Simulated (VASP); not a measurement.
# GW on KZnF3: a test of the settings, part 2 of 2

How far does the GW correction to the gap of KZnF3 depend on the settings? The starting structure is a measured crystal structure from the Crystallography Open Database. Cell and atoms stay as given.

VASP 6.6.1.

Results so far: G0W0 (response cutoff 100 eV, 4×4×4 mesh) 7.77 eV; G0W0 (response cutoff 160 eV, 4×4×4 mesh) 7.58 eV.

**4. GW0 with iterated eigenvalues (response cutoff 160 eV, 4×4×4 mesh)**

Level of this step: evGW0 on LDA; plane waves and PAW (Zn_GW, K_sv_GW, F_GW) (VASP).

It reads the orbitals and their derivatives (WAVECAR and WAVEDER) of a run with the empty bands, which follows a ground-state run; neither is shown.

Contents of INCAR:

```
SYSTEM = KZnF3
PREC = Accurate
ENCUT = 520
ISMEAR = 0
SIGMA = 0.01
LREAL = .FALSE.
GGA = CA
NBANDS = 312
ALGO = EVGW0
NELMGW = 4
ENCUTGW = 160
NOMEGA = 40
PRECFOCK = Fast
NBANDSGW = 32
LWAVE = .FALSE.
LCHARG = .FALSE.
```

Contents of POSCAR:

```
KZnF3
1.0
    4.0500000000      0.0000000000      0.0000000000
    0.0000000000      4.0500000000      0.0000000000
    0.0000000000      0.0000000000      4.0500000000
Zn K F
1 1 3
Direct
    0.5000000000      0.5000000000      0.5000000000
    0.0000000000      0.0000000000      0.0000000000
    0.5000000000      0.0000000000      0.5000000000
    0.0000000000      0.5000000000      0.5000000000
    0.5000000000      0.5000000000      0.0000000000
```

Contents of KPOINTS:

```
Automatic mesh
0
Gamma
4 4 4
0 0 0
```

PAW data sets: Zn_GW, K_sv_GW and F_GW (LDA family, release 64).

Run with:

```console
$ mpirun -np 8 vasp_std
```

Output:

```text
[banner, memory and clock lines left out]
running    8 mpi-ranks, on    1 nodes
[...]
[... a notice as in an earlier step ...]

 [... a notice as in an earlier step ...]

 LDA part: xc-table for (Slater(with rela. corr.)+CA(PZ))
 , standard interpolation
 found WAVECAR, reading the header
 POSCAR, INCAR and KPOINTS ok, starting setup
[...]
reading WAVECAR
 the WAVECAR file was read successfully
 initial charge from wavefunction
 available memory per node:     84.83 GB, setting MAXMEM to     86862

 The Fermi energy was updated, please check that it is located mid-gap
 values below the HOMO (VB) or above the LUMO (CB) will cause erroneous energies
 E-fermi :   2.8749

 calculate exact exchange contribution
 the WAVEDER file was read successfully
energies w=
    0.000    0.000    1.116    0.000    2.225    0.000    3.322    0.000
    4.402    0.000    5.460    0.000    6.496    0.000    7.509    0.000
    8.500    0.000    9.471    0.000   10.424    0.000   11.364    0.000
[...]
total number of BLAS operations       5733.34 Gflops
NQ=   6    0.5000    0.5000    0.0000,
|.........|.........|.........|.........|.........|.........|.........|.........
 performed       8943000 updates of chi_q(r,r)
 total number of BLAS operations       6641.58 Gflops
NQ=   7    0.2500    0.2500    0.2500,
|.........|.........|.........|.........|.........|.........|.........|.........
 performed      10444000 updates of chi_q(r,r)
 total number of BLAS operations       7758.66 Gflops
NQ=   8    0.5000    0.2500    0.2500,
|.........|.........|.........|.........|.........|.........|.........|.........
 performed      12224000 updates of chi_q(r,r)
 total number of BLAS operations       9145.32 Gflops
NQ=   9    0.5000    0.5000    0.2500,
|.........|.........|.........|.........|.........|.........|.........|.........
 performed      13804000 updates of chi_q(r,r)
 total number of BLAS operations      10283.58 Gflops
NQ=  10    0.5000    0.5000    0.5000,
|.........|.........|.........|.........|.........|.........|.........|.........
 performed      14785000 updates of chi_q(r,r)
 total number of BLAS operations      11009.52 Gflops
 resolving degeneracies of screened two electron integrals

 calculate QP shifts <psi_nk| G(iteration)W_0 |psi_nk>: iteration 4
 entering main loop
```

The job ended after 14 min (8 MPI ranks of AMD EPYC 7R43, shared host; peak memory 2.5 GiB).

Parts of OUTCAR (step 4):

```text
 QP shifts <psi_nk| G(iteration)W_0 |psi_nk>: iteration 2
 k-point   1 :       0.0000    0.0000    0.0000
  band No. old QP-enery  QP-energies   sigma(KS)   T+V_ion+V_H  V^pw_x(r,r')   Z            occupation Imag(sigma)
    ...
     18      -2.9353      -3.4080     -24.5554      21.0032     -29.9353       0.7662       2.0000       0.1964
     19      -2.5910      -3.0405     -24.9402      21.7684     -30.0969       0.7739       2.0000       0.1846
     20      -2.5910      -3.0405     -24.9402      21.7684     -30.0969       0.7739       2.0000       0.1846
     21      -2.5910      -3.0405     -24.9402      21.7684     -30.0969       0.7739       2.0000       0.1846
     22       6.5414       6.7256     -10.5287      17.2839      -7.0349       0.8617       0.0000      -0.0822
     23      11.7920      12.0138      -7.7634      19.8112      -4.3041       0.8669       0.0000      -0.0939
     24      11.7920      12.0138      -7.7634      19.8112      -4.3041       0.8669       0.0000      -0.0939
     25      12.1431      12.3648      -7.6179      20.0187      -3.6877       0.8602       0.0000      -0.1023
    ...

 QP shifts <psi_nk| G(iteration)W_0 |psi_nk>: iteration 3
 k-point   1 :       0.0000    0.0000    0.0000
  band No. old QP-enery  QP-energies   sigma(KS)   T+V_ion+V_H  V^pw_x(r,r')   Z            occupation Imag(sigma)
    ...
     18      -3.4080      -3.5135     -24.5489      21.0032     -29.9353       0.7665       2.0000       0.1975
     19      -3.0405      -3.1402     -24.9378      21.7684     -30.0969       0.7744       2.0000       0.1851
     20      -3.0405      -3.1402     -24.9378      21.7684     -30.0969       0.7744       2.0000       0.1851
     21      -3.0405      -3.1402     -24.9378      21.7684     -30.0969       0.7744       2.0000       0.1851
     22       6.7256       6.7377     -10.5442      17.2839      -7.0349       0.8592       0.0000      -0.0821
     23      12.0138      12.0313      -7.7772      19.8112      -4.3041       0.8667       0.0000      -0.0924
     24      12.0138      12.0313      -7.7772      19.8112      -4.3041       0.8667       0.0000      -0.0924
     25      12.3648      12.3850      -7.6304      20.0187      -3.6877       0.8607       0.0000      -0.1029
    ...

 QP shifts <psi_nk| G(iteration)W_0 |psi_nk>: iteration 4
 k-point   1 :       0.0000    0.0000    0.0000
  band No. old QP-enery  QP-energies   sigma(KS)   T+V_ion+V_H  V^pw_x(r,r')   Z            occupation Imag(sigma)
    ...
     18      -3.5135      -3.5372     -24.5476      21.0032     -29.9353       0.7665       2.0000       0.1978
     19      -3.1402      -3.1627     -24.9376      21.7684     -30.0969       0.7743       2.0000       0.1851
     20      -3.1402      -3.1627     -24.9376      21.7684     -30.0969       0.7743       2.0000       0.1851
     21      -3.1402      -3.1627     -24.9376      21.7684     -30.0969       0.7743       2.0000       0.1851
     22       6.7377       6.7369     -10.5471      17.2839      -7.0349       0.8595       0.0000      -0.0818
     23      12.0313      12.0323      -7.7788      19.8112      -4.3041       0.8668       0.0000      -0.0922
     24      12.0313      12.0323      -7.7788      19.8112      -4.3041       0.8668       0.0000      -0.0922
     25      12.3850      12.3864      -7.6321      20.0187      -3.6877       0.8606       0.0000      -0.1029
    ...

[... 3 parts as in an earlier step ...]

[... 1 further part left out ...]
[key lines of the parts left out:]
E-fermi :   2.8749
```

GW0 with iterated eigenvalues (response cutoff 160 eV, 4×4×4 mesh): the quasiparticle gap on this mesh is 8.311 eV, +4.673 eV from the LDA gap on the same points, with 312 bands.

**5. Comparison**

| run | LDA gap on the mesh (eV) | GW gap (eV) | correction (eV) | bands |
| --- | --- | --- | --- | --- |
| G0W0 (response cutoff 100 eV, 4×4×4 mesh) | 3.638 | 7.765 | 4.127 | 152 |
| G0W0 (response cutoff 160 eV, 4×4×4 mesh) | 3.638 | 7.584 | 3.946 | 312 |
| GW0 with iterated eigenvalues (response cutoff 160 eV, 4×4×4 mesh) | 3.638 | 8.311 | 4.673 | 312 |

**6. Summary of results**

| Property | Result |
| --- | --- |
| gap, G0W0 (response cutoff 100 eV, 4×4×4 mesh) | 7.765 eV |
| gap, G0W0 (response cutoff 160 eV, 4×4×4 mesh) | 7.584 eV |
| gap, GW0 with iterated eigenvalues (response cutoff 160 eV, 4×4×4 mesh) | 8.311 eV |

**Reading.** The correction to the LDA gap of KZnF3 is +4.127 eV at a response cutoff of 100 eV, +3.946 eV at a response cutoff of 160 eV. The number of bands rises with the cutoff. The quasiparticle gap is indirect in all runs, and the LDA gap on the same mesh may lie between other points, in which case the correction mixes two transitions. Iterating the eigenvalues in G raises the gap by +0.727 eV. From a response cutoff of 100 to 160 eV the correction still moves by -0.181 eV, so cutoff and bands aren't shown to be converged. The LDA gap along the bands, from another run on this structure, is 3.597 eV. On the 4×4×4 mesh it is 3.638 eV, so this mesh comes close to the edges. Further runs on this material are not shown.

**A fault in the set-up: too few frequencies**

One setting of the run of step 4 needs a second look, although the log doesn't warn of it: the frequency grid. NOMEGA = 40 has to cover frequencies up to 246 eV, and near 10 eV its points are 0.95 eV apart. Unless CSHIFT is set, fewer frequencies also mean a wider broadening of the response, and a wide broadening shifts the quasiparticle levels.

The rerun takes more frequencies, sets the end of the grid's dense part (OMEGAMAX), and fixes CSHIFT so that grid and broadening can be tested one at a time. After a fresh ground state and empty bands, the GW step runs with these changes:

```diff
-NOMEGA = 40
+NOMEGA = 384
+MAXMEM = 1400
+OMEGAMAX = 30
+CSHIFT = 0.2
```

MAXMEM only caps each rank's memory. All runs of the test:

| run | NOMEGA | OMEGAMAX (eV) | CSHIFT (eV) | spacing near 10 eV (eV) | gap (eV) | wall time |
| --- | --- | --- | --- | --- | --- | --- |
| first run | 40 | default | default | 0.95 | 8.311 | 14 min |
| the same again | 40 | default | default | 0.95 | 8.311 | 27 min |
| test | 192 | 30 | 0.4 | 0.30 | 8.299 | 18 min |
| test | 192 | 30 | 0.2 | 0.30 | 8.279 | 16 min |
| rerun | 384 | 30 | 0.2 | 0.15 | 8.281 | 18 min |

Doubling the grid from 192 to 384 points moves the gap by 2 meV. Halving the broadening from 0.4 to 0.2 eV moves it by 20 meV. That leaves about 0.02 eV of doubt from the frequency integration. The first run was on 8 MPI ranks of AMD EPYC 7R43 (Zen 3), shared host. The new runs used another build of VASP 6.6.1, on 8 MPI ranks of AMD EPYC (Zen 4) in a virtual machine, shared host.

Each of these GW runs was repeated in this way:

| run | first gap (eV) | rerun (eV) | change (eV) | direct gap (eV) | NOMEGA | last doubling (eV) | wall time, on various hosts |
| --- | --- | --- | --- | --- | --- | --- | --- |
| G0W0 on LDA, 152 bands, ENCUTGW 100 eV | 7.765 | 7.749 | -0.016 | 9.113 → 9.099 | 40 → 384 | -0.004 | 1.8 min (8 ranks) → 2.1 min (8 ranks) |
| G0W0 on LDA, 312 bands, ENCUTGW 160 eV | 7.584 | 7.570 | -0.014 | 9.132 → 9.120 | 40 → 384 | -0.001 | 3.9 min (8 ranks) → 4.8 min (8 ranks) |
| evGW0 on LDA, 312 bands, ENCUTGW 160 eV (step 4) | 8.311 | 8.281 | -0.030 | 9.900 → 9.866 | 40 → 384 | +0.002 | 14 min (8 ranks) → 18 min (8 ranks) |

The coarse grids put every gap too high, by 0.01 to 0.03 eV. The reruns' values replace them. Differences between these gaps change by up to 0.017 eV. Anything else that rests on VASP's first quasiparticle levels still carries the first grid's error. The reruns keep the bands, response cutoff and k mesh of the first, so they say nothing about convergence in those.

[Lines on the potential files, build, host, timing and source positions are cut from VASP's logs without a mark.]

[Logs are printed without paths, hosts, clocks, repeated set-up lines and the standing remarks that a program may print on its own settings, such as how far it seeks lower states.]

[Hosts, paths, dates, database ids (printed as entryN), source tags and the programs' standing remarks are cut or masked in the printed files.]
